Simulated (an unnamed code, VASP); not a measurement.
# Cross-check of GaCuSe2 between VASP and the unnamed code, part 2 of 2

One calculation is typed for both programs; each brings its own data sets. How far apart do they land? The cell is taken from a series of runs on this material, whose earlier steps may have relaxed, scaled, displaced or heated it; both programs get it as it stands.

VASP 6.6.1 and the unnamed code.

So far: The starting structure; VASP: G0W0 gap, PBE, DFT+U.

In doubt: one-shot GW on d or f shells is unsure, so the values of those runs are not to be relied on.

## Step 3: unnamed code: G0W0 gap, PBE, DFT+U

Level of this step: the unnamed code beside VASP: G0W0 on Kohn-Sham DFT, plane waves, PBE, DFT+U (unnamed code).

The unnamed code runs on its PAW soft_1 files.

The same cell, functional and mesh now go to the unnamed code, which takes its cutoff from its data sets.

Contents of input.yaml:

```yaml
crystal:
  lattice:
    - [-2.80955, 2.80955, 5.513]
    - [2.80955, -2.80955, 5.513]
    - [2.80955, 2.80955, -5.513]
  atoms:
    - { symbol: Ga, position: [0.5, 0.5, 0.0] }
    - { symbol: Ga, position: [0.25, 0.75, 0.5] }
    - { symbol: Cu, position: [0.0, 0.0, 0.0] }
    - { symbol: Cu, position: [0.75, 0.25, 0.5] }
    - { symbol: Se, position: [0.375, 0.37562, 0.50062] }
    - { symbol: Se, position: [0.62438, 0.125, 0.99938] }
    - { symbol: Se, position: [0.875, 0.87438, 0.49938] }
    - { symbol: Se, position: [0.12562, 0.625, 0.00062] }
kpoints:
  mp_grid: { grid: [4, 4, 4] }
hamiltonian:
  xc: pbe
  hubbard:
    projectors: ortho-atomic
    sites: [{ species: Ga, l: d, u_eff: 2.0 }]
  pseudopotentials: { kind: paw, paw: { folder: soft_1 } }
scf:
  occupations: { method: fixed }
gw:
  n_empty_bands: 726
  ecut_chi: 150.0
  qp_bands: [v2, c2]
  qp_kpoints: band_edges
  screening: { model: contour_deformation }
```

On the command line:

```sh
dft run input.yaml --threads 2 --pin off --max-ram 73728MiB --backend cuda --events-out ev --progress --plain --runs-dir out --devices 1 --max-vram 13GiB
```

Numbers of over 12 decimals in the logs are rounded to 6 here.

Output:

```text
GPUs: using 1 of 1 available (devices: 1).
Engine: dft, x86_64-unknown-linux-gnu
Pseudopotentials: kind: paw
Pseudopotential: Ga, paw, valence charge 13, recommended cutoff 420 eV (normal), soft_1/Ga.paw
Pseudopotential: Cu, paw, valence charge 19, recommended cutoff 420 eV (normal), soft_1/Cu.paw
Pseudopotential: Se, paw, valence charge 16, recommended cutoff 420 eV (normal), soft_1/Se.paw
Functional definition: PBE
  parameter kappa = 0.804
  parameter beta = 0.066725
  exchange = pbe_x(kappa = kappa, mu = beta*pi^2/3)
  correlation = pbe_c(beta = beta)
device memory: the entry about to start is reckoned to put 3.1 GiB on a device that reports 32.1 GiB free (of which the cap on the GPU budget leaves the run 13.0 GiB)
GPU FFT provider: cuFFT
GPU libraries: cuBLAS 13.8.2, cuFFT 12.4.0, cuSOLVER 12.3.4
Crystal: 8 atoms, lattice volume = 174.069 Å³
Basis set: ecut = 420 eV, 3451 PW (Γ)
Bands: 77, of which v1, the nominal top of the filled ones, is band 64 counted from 1 (63 counted from 0)
Symmetry: 8 space group operations
Space group: I-42d (ITA 122), of the structure as read, at distance tolerance 5.6e-5 Å
k-points: 13 of 64 (time reversal used)
Non-local potential: Ga, projectors of the file, l = 0: 2, l = 1: 2, l = 2: 3, l = 3: 1
Non-local potential: Cu, projectors of the file, l = 0: 3, l = 1: 2, l = 2: 3, l = 3: 1
Non-local potential: Se, projectors of the file, l = 0: 2, l = 1: 2, l = 2: 3, l = 3: 1
PAW form: soft (Blöchl's): semilocal exchange-correlation on the pseudo side does not see the compensation charge
PAW one-centre angular grid: Ga, 590 points (default); XC on 64 Gauss nodes
PAW one-centre angular grid: Cu, 590 points (default); XC on 64 Gauss nodes
PAW one-centre angular grid: Se, 590 points (default); XC on 64 Gauss nodes
Initial density: superposition of atomic densities (chi_scale 0.1, normalization cell, long waves of neutral atoms under a Hubbard term (reshape's long-wave potential 0.00 eV rms, cloud 2.52 Å wide))
Initial wavefunctions: pseudopotential atomic-orbital guess
GPU buffer pool allocated for 110592 grid points (all kernels)
GPU transforms: local potential and band sums: pruned to the plane-wave sphere, on 45×45×45
Functional: x = pbe(κ = 0.804, μ = 0.219515), c = pbe(β = 0.066725)
SCF iter   1: F=—  HF=-42697.611209 eV  |F-HF|=—  |Δ(HF+E_count)|=         —  Δρ=5.71e-2  dr2=4.13e0  ethr=3.10e-3  ⟨swp⟩=4.5  Hψ=2816  notcnv=0  defer=131
preconditioner: auto → Resta (q_TF=auto, 2.592 Å⁻¹)  ε∞=4.3  [insulator: Δε(μ)=0.559 eV  Ē_g=13.201 eV  n_scr=60 (ndim 8)  ℏωp=23.9 eV  f_vac=0.054  ε∞_Penn≈4.3]
SCF iter   2: F=—  HF=-42696.883166 eV  |F-HF|=—  |Δ(HF+E_count)|=   7.28e-1  Δρ=4.59e-2  dr2=1.96e0  ethr=3.10e-3  ⟨swp⟩=2.5  Hψ=1712  notcnv=0  defer=100
SCF iter   3: F=—  HF=-42696.693895 eV  |F-HF|=—  |Δ(HF+E_count)|=   1.89e-1  Δρ=2.55e-2  dr2=8.69e-1  ethr=1.53e-3  ⟨swp⟩=2.0  Hψ=2024  notcnv=0  defer=134
SCF iter   4: F=—  HF=-42696.482631 eV  |F-HF|=—  |Δ(HF+E_count)|=   2.11e-1  Δρ=7.05e-3  dr2=6.31e-2  ethr=6.79e-4  ⟨swp⟩=2.0  Hψ=1325  notcnv=0  defer=136
SCF iter   5: F=—  HF=-42696.485938 eV  |F-HF|=—  |Δ(HF+E_count)|=   3.31e-3  Δρ=3.41e-3  dr2=1.41e-2  ethr=4.93e-5  ⟨swp⟩=2.1  Hψ=1406  notcnv=0  defer=141
SCF iter   6: F=—  HF=-42696.484301 eV  |F-HF|=—  |Δ(HF+E_count)|=   1.64e-3  Δρ=9.27e-4  dr2=1.84e-3  ethr=1.10e-5  ⟨swp⟩=2.0  Hψ=1403  notcnv=0  defer=143
SCF iter   7: F=—  HF=-42696.485582 eV  |F-HF|=—  |Δ(HF+E_count)|=   1.28e-3  Δρ=5.19e-4  dr2=4.87e-4  ethr=1.44e-6  ⟨swp⟩=2.3  Hψ=1639  notcnv=0  defer=143
SCF iter   8: F=—  HF=-42696.485805 eV  |F-HF|=—  |Δ(HF+E_count)|=   2.23e-4  Δρ=2.33e-4  dr2=5.01e-5  ethr=3.80e-7  ⟨swp⟩=2.0  Hψ=1663  notcnv=0  defer=143
SCF iter   9: F=—  HF=-42696.485840 eV  |F-HF|=—  |Δ(HF+E_count)|=   3.48e-5  Δρ=4.47e-5  dr2=2.56e-6  ethr=3.92e-8  ⟨swp⟩=2.0  Hψ=1245  notcnv=0  defer=92
SCF iter  10: F=—  HF=-42696.485846 eV  |F-HF|=—  |Δ(HF+E_count)|=   6.33e-6  Δρ=1.20e-5  dr2=1.63e-7  ethr=2.00e-9  ⟨swp⟩=2.0  Hψ=1321  notcnv=0  defer=92
SCF iter  11: F=-42696.485847 eV  HF=-42696.485847 eV  |F-HF|=2.15e-8  |Δ(HF+E_count)|=   2.31e-7  Δρ=3.11e-6  dr2=1.15e-8  ethr=7.81e-11  ⟨swp⟩=9.2  Hψ=3981  notcnv=0
SCF 1 converged in 11 iterations: F = -42696.485847 eV  dr2 = 1.15e-8
  greatest PAW one-centre occupation: 1.000 electrons in one spin orbital (limit 2), on the Se atom at site 6 (counted from 0), in its partial waves of l = 2
device memory: the entry about to start is reckoned to put 3.8 GiB (of the 3.9 GiB reckoned in all, the device holds 0.1 GiB already) on a device that reports 31.9 GiB free (of which the cap on the GPU budget leaves the run 12.9 GiB)
NSCF: frozen V_eff on 13 k-points
the band table was solved once the SCF had ended and its energy, with any forces and stress, was formed, with the checks that follow a solve (2569 applications of the Hamiltonian). They found nothing against the state; the energy, forces and stress were not computed again (output.eigenvalues in the input reference)
device memory: the entry about to start is reckoned to put 7.5 GiB on a device that reports 32.0 GiB free (of which the cap on the GPU budget leaves the run 13.0 GiB)
NSCF: frozen V_eff on 13 k-points
G₀W₀ screening: q 1/13
[... further progress lines ...]
device memory: the entry about to start is reckoned to put 1.3 GiB on a device that reports 31.9 GiB free (of which the cap on the GPU budget leaves the run 13.0 GiB)
NSCF: frozen V_eff on 1 k-points
device memory: the entry about to start is reckoned to put 1.3 GiB on a device that reports 31.9 GiB free (of which the cap on the GPU budget leaves the run 13.0 GiB)
NSCF: frozen V_eff on 1 k-points
SCF converged after 11 iterations
Free energy (F): -42696.485847 eV
Harris-Foulkes:  -42696.485847 eV  (|F-HF|=2.15e-8)
Internal energy: -42696.485847 eV  (E = F + TS)
E sigma→0 (E₀):  -42696.485847 eV
Fermi energy:    8.539110 eV
--- Per-component energies (eV) ---
  E_band       = -2673.981673
  E_kinetic    = 1189.832489
  E_local      = -25672.845106  (includes V_loc(G=0)·N_el)
  E_nonlocal   = 193.999982
  E_hartree    = 12677.632602
  E_xc         = -603.481100
  E_vxc        = -649.649738  (∫ρ·V_xc dr)
  E_hubbard    = 0.010735  (on-site DFT+U / exact-exchange correction)
  E_vhub       = -19.967785  (the Hubbard potential's part of the band-sum identity)
  E_paw        = -16145.530330  (= ΣΔE_a)
  E_vpaw       = -3070.603280  (= ΣTr[D̂ρ^β])
  E_aug_tail   = 0.000064  (compensation charges beyond the density's cutoff)
  E_ewald      = -14336.105182
  E_smearing   = -0.000000  (= −TS)
  E_closure    = 0.000000  (closes the sum)
  Σ components = -42696.485847   (vs F -42696.485847, Δ=0.00e0)
--- Band table (eV; the first three rows and the last of 13) ---
  k-point 0: bands = [... 60 lower, 7.0123, 8.4104, 8.4104, 8.5391, 8.7731, 10.4452, 10.8145, 12.5292, ... 9 higher]
  k-point 1: bands = [... 60 lower, 7.2477, 7.3058, 7.9140, 8.2557, 10.2373, 10.7669, 11.7447, 12.1279, ... 9 higher]
  k-point 2: bands = [... 60 lower, 7.7225, 7.7225, 8.0396, 8.0396, 9.7281, 9.7281, 11.8615, 11.8615, ... 9 higher]
  k-point 12: bands = [... 60 lower, 7.3130, 7.3130, 7.6309, 7.6309, 10.4170, 10.4170, 10.5006, 10.5006, ... 9 higher]
Occupation matrices written to <dir>
--- G₀W₀: contour deformation, 9 samples at zero and on the imaginary axis and 2 off it, 64 q-points, 726 empty bands' worth ---
  eigenvalues of the whole cell's RPA ε∞ on this k-mesh (on a slab, of 1 + 4πα/V) = 44.8774, 44.8774, 132.1890; static W/v taken at q = 0 is 0.015640
  gw.qp_kpoints: band_edges: 8 of 13 stored k-points solved, in 1 pass; an edge of the gap read off the rows below is read off those points alone
    valence top: of the k-points left out ik 8 came nearest to being solved in a further pass, in band 63 (counted from 1, as in the quasiparticle table): it holds the edge there only if its correction is more favourable than any solved in that band by at least 0.484 eV; those differ by 0.050 eV
    conduction bottom: of the k-points left out ik 7 came nearest to being solved in a further pass, in band 66 (counted from 1, as in the quasiparticle table): it holds the edge there only if its correction is more favourable than any solved in that band by at least 1.206 eV; those differ by 0.204 eV
    ik  band        ε_KS         Σx   Σc(E_QP)       V_xc       Z   E_QP_lin       E_QP  E_QP is
     0    63      8.4104   -31.2481     4.5017   -26.4072  0.6665     8.0509     8.0711  root
     0    64      8.5391   -31.6864     4.6031   -26.7470  0.6655     8.1831     8.2028  root
     0    65      8.7731   -11.1897    -3.5736   -14.8898  0.7271     8.9014     8.8996  root
     0    66     10.4452    -9.6017    -3.3573   -12.8931  0.7259    10.3798    10.3792  root
     1    63      7.9140   -33.9376     5.7598   -27.8560  0.6419     7.5743     7.5922  root
     1    64      8.2557   -31.5572     4.7639   -26.4450  0.6618     7.8856     7.9075  root
     1    65     10.2373   -12.5188    -3.5783   -16.2277  0.7113    10.3698    10.3678  root
     1    66     10.7669   -11.7424    -3.5815   -15.4218  0.7127    10.8658    10.8647  root
     2    63      8.0396   -32.9887     5.4105   -27.2269  0.6512     7.6659     7.6884  root
     2    64      8.0396   -32.9887     5.4105   -27.2269  0.6512     7.6659     7.6884  root
     2    65      9.7281   -11.7046    -3.5422   -15.3781  0.7198     9.8613     9.8593  root
     2    66      9.7281   -11.7046    -3.5422   -15.3781  0.7198     9.8613     9.8593  root
     3    63      7.9277   -32.3174     5.1575   -26.8288  0.6518     7.5774     7.5966  root
     3    64      8.2991   -31.9954     4.8948   -26.7619  0.6594     7.9403     7.9605  root
     3    65     10.1441   -13.1777    -3.3569   -16.6404  0.7119    10.2511    10.2499  root
     3    66     11.1000   -12.0985    -3.7436   -15.9766  0.7062    11.2367    11.2345  root
     6    63      8.0755   -32.7334     5.2038   -27.1889  0.6540     7.7142     7.7349  root
     6    64      8.1232   -32.5820     5.1798   -27.0617  0.6540     7.7620     7.7826  root
     6    65      9.8903   -11.2619    -3.6826   -15.0721  0.7195    10.0198    10.0179  root
     6    66     10.6682   -12.1240    -3.5667   -15.8025  0.7114    10.7814    10.7800  root
     9    63      7.4933   -35.7224     6.4138   -29.0075  0.6268     7.1771     7.1922  root
     9    64      8.1037   -32.2899     5.0867   -26.8623  0.6551     7.7423     7.7630  root
     9    65     10.4724   -12.9214    -3.5184   -16.5810  0.7088    10.6160    10.6135  root
     9    66     10.6864   -11.7881    -3.5760   -15.4596  0.7123    10.7828    10.7819  root
    11    63      7.6541   -34.6248     6.0062   -28.3102  0.6349     7.3296     7.3457  root
    11    64      7.6541   -34.6248     6.0062   -28.3102  0.6349     7.3296     7.3457  root
    11    65     10.4601   -12.3136    -3.6432   -16.0951  0.7114    10.6006    10.5983  root
    11    66     10.4601   -12.3136    -3.6432   -16.0951  0.7114    10.6006    10.5983  root
    12    63      7.6309   -35.1904     6.2366   -28.6287  0.6334     7.2873     7.3058  root
    12    64      7.6309   -35.1904     6.2366   -28.6287  0.6334     7.2873     7.3058  root
    12    65     10.4170   -13.6495    -3.1725   -16.9377  0.7093    10.5342    10.5327  root
    12    66     10.4170   -13.6495    -3.1725   -16.9377  0.7093    10.5342    10.5327  root
```

Elapsed: 3 min, on 1 × NVIDIA H100 80GB HBM3 (shared by up to 6 runs) with 2 threads of AMD EPYC 7R13 (Zen 3), shared host; peak memory 3.4 GiB.

In the SCF lines HF is the Harris–Foulkes energy and dr2 the Hartree energy of the density residual, in eV; the loop may stop once dr2 is under the threshold and the program's other checks hold. Hψ counts applications of the Hamiltonian.

## Step 4: Side by side

Known differences besides the potentials themselves: U acts on the PAW sphere in VASP and on atomic orbitals in the unnamed code, so only states and trends compare; fixed occupations in the unnamed code, narrow Gaussian smearing in VASP; the data sets hold 128 valence electrons in the unnamed code (on its PAW soft_1 files) and 88 in VASP; the cutoff is 420 eV in the unnamed code and 500 eV in VASP; the unnamed code integrates over frequency by contour deformation, VASP on a grid of NOMEGA points; the unnamed code's G0W0 levels solve the quasiparticle equation, VASP's are linearised. Total energies have different zeros and are not compared.

The two programs side by side:

```tsv
quantity	unnamed code	VASP	difference
G0W0 gap on the mesh (eV)	0.70	1.29	-0.59
Kohn-Sham gap under it (eV)	0.23	0.25	-0.02
```

VASP's log warns that its frequency grid doesn't suit quasiparticle energies on this mesh.

## Step 5: Summary of results

| Quantity | Value |
| --- | --- |
| difference in G0W0 gap on the mesh (G0W0 gap, PBE, DFT+U) | -0.59 eV |

**Reading.** The difference in G0W0 gap on the mesh is -0.59 eV (G0W0 gap, PBE, DFT+U). The data sets hold unlike numbers of valence electrons (128 in the unnamed code and 88 in VASP), so part of the differences may come from the potentials. What causes the difference of the G0W0 gap, PBE, DFT+U pair stays open here. How closely two codes agree says nothing of how well the functional describes the real material.

## A fault in the set-up: too few frequencies

The run discussed here is shown in an earlier part, not in this one.

The log of VASP's G0W0 run flags a fault:

```text
 -----------------------------------------------------------------------------
|                                                                             |
|           W    W    AA    RRRRR   N    N  II  N    N   GGGG   !!!           |
|           W    W   A  A   R    R  NN   N  II  NN   N  G    G  !!!           |
|           W    W  A    A  R    R  N N  N  II  N N  N  G       !!!           |
|           W WW W  AAAAAA  RRRRR   N  N N  II  N  N N  G  GGG   !            |
|           WW  WW  A    A  R   R   N   NN  II  N   NN  G    G                |
|           W    W  A    A  R    R  N    N  II  N    N   GGGG   !!!           |
|                                                                             |
|     Automatic setting of frequency mesh for GW failed. Frequency mesh       |
|     properly not suitable for determining QP energies. Consider             |
|     increasing number of kpoints.                                           |
|                                                                             |
 -----------------------------------------------------------------------------
```

The input set NOMEGA = 64 and nothing else about the grid, which reaches 281 eV with a spacing of 1.13 eV near 10 eV. Its first step, 1.21 eV, is too large beside a starting gap of 0.25 eV. The warning suggests more k points, but the grid itself can be refined on the same mesh. Unless CSHIFT is set, fewer frequencies also mean a wider broadening of the response, and a wide broadening shifts the quasiparticle levels.

The rerun takes more frequencies, sets the end of the grid's dense part (OMEGAMAX), and fixes CSHIFT so that grid and broadening can be tested one at a time. After a fresh ground state and empty bands, the GW step runs with these changes:

```diff
-NOMEGA = 64
+NOMEGA = 384
+MAXMEM = 1400
+OMEGAMAX = 30
+CSHIFT = 0.2
```

MAXMEM only caps each rank's memory. Started by `mpirun -np 28 vasp_std`, it gives these band edges in OUTCAR:

```text
 k-point   1 :       0.0000    0.0000    0.0000
  band No.  KS-energies  QP-energies   sigma(KS)   V_xc(KS)     V^pw_x(r,r')   Z            occupation Imag(sigma)
    ...
     44       3.9788       3.5925     -21.9655     -21.3961     -26.2967       0.6783       2.0000       0.0647
     45       4.2309       4.4288     -11.1577     -11.4236      -7.7203       0.7442       0.0000      -0.0537
```

One finer run alone wouldn't show convergence, so it is part of a series:

| run | NOMEGA | OMEGAMAX (eV) | CSHIFT (eV) | spacing near 10 eV (eV) | grid warning | gap (eV) |
| --- | --- | --- | --- | --- | --- | --- |
| first run | 64 | default | default | 1.13 | yes | 1.291 |
| the same again | 64 | default | default | 1.13 | yes | 1.291 |
| test | 192 | 30 | 0.4 | 0.12 | yes | 0.909 |
| test | 192 | 30 | 0.2 | 0.12 | yes | 0.838 |
| rerun | 384 | 30 | 0.2 | 0.09 | no | 0.836 |
| test | 384 | 30 | 0.1 | 0.09 | no | 0.803 |

Doubling the grid from 192 to 384 points moves the gap by 2 meV, and the warning is gone. Halving the broadening from 0.4 to 0.2 eV moves it by 71 meV, and halving it again by 34 meV. So the frequency integration is still uncertain by about 0.07 eV. Differences are taken before rounding. The first run was on 16 MPI ranks of Intel Xeon Platinum 8488C (Sapphire Rapids), shared host. The new runs used another build of VASP 6.6.1, on 28 MPI ranks of AMD EPYC (Zen 4) in a virtual machine, shared host.

The quasiparticle gap on this mesh is 0.84 eV, not 1.29 eV: the first grid put it 0.45 eV (54 %) too high. The GW correction to the starting gap is +0.58 eV in place of +1.04 eV. Any other number that rests on VASP's first quasiparticle levels is still that of the coarse grid. The reruns keep the bands, response cutoff and k mesh of the first, so they say nothing about convergence in those.

Beside the unnamed code, whose run is unchanged:

| quantity (eV) | unnamed code | VASP, first | VASP, rerun | difference, first | difference, rerun |
| --- | --- | --- | --- | --- | --- |
| G0W0 gap | 0.70 | 1.29 | 0.84 | -0.59 | -0.14 |

The two programs' G0W0 gaps were 0.59 eV apart, and now are 0.14 eV apart. Most of the first difference came from VASP's frequency grid.

[Lines on the potential files, build, host, timing and source positions are cut from VASP's logs without a mark.]

[Logs are printed without paths, hosts, clocks, repeated set-up lines and the standing remarks that a program may print on its own settings, such as how far it seeks lower states.]

[Hosts, paths, dates, database ids (printed as entryN), source tags and the programs' standing remarks are cut or masked in the printed files.]

[VASP runs that did not converge can be left out without a line of their own.]
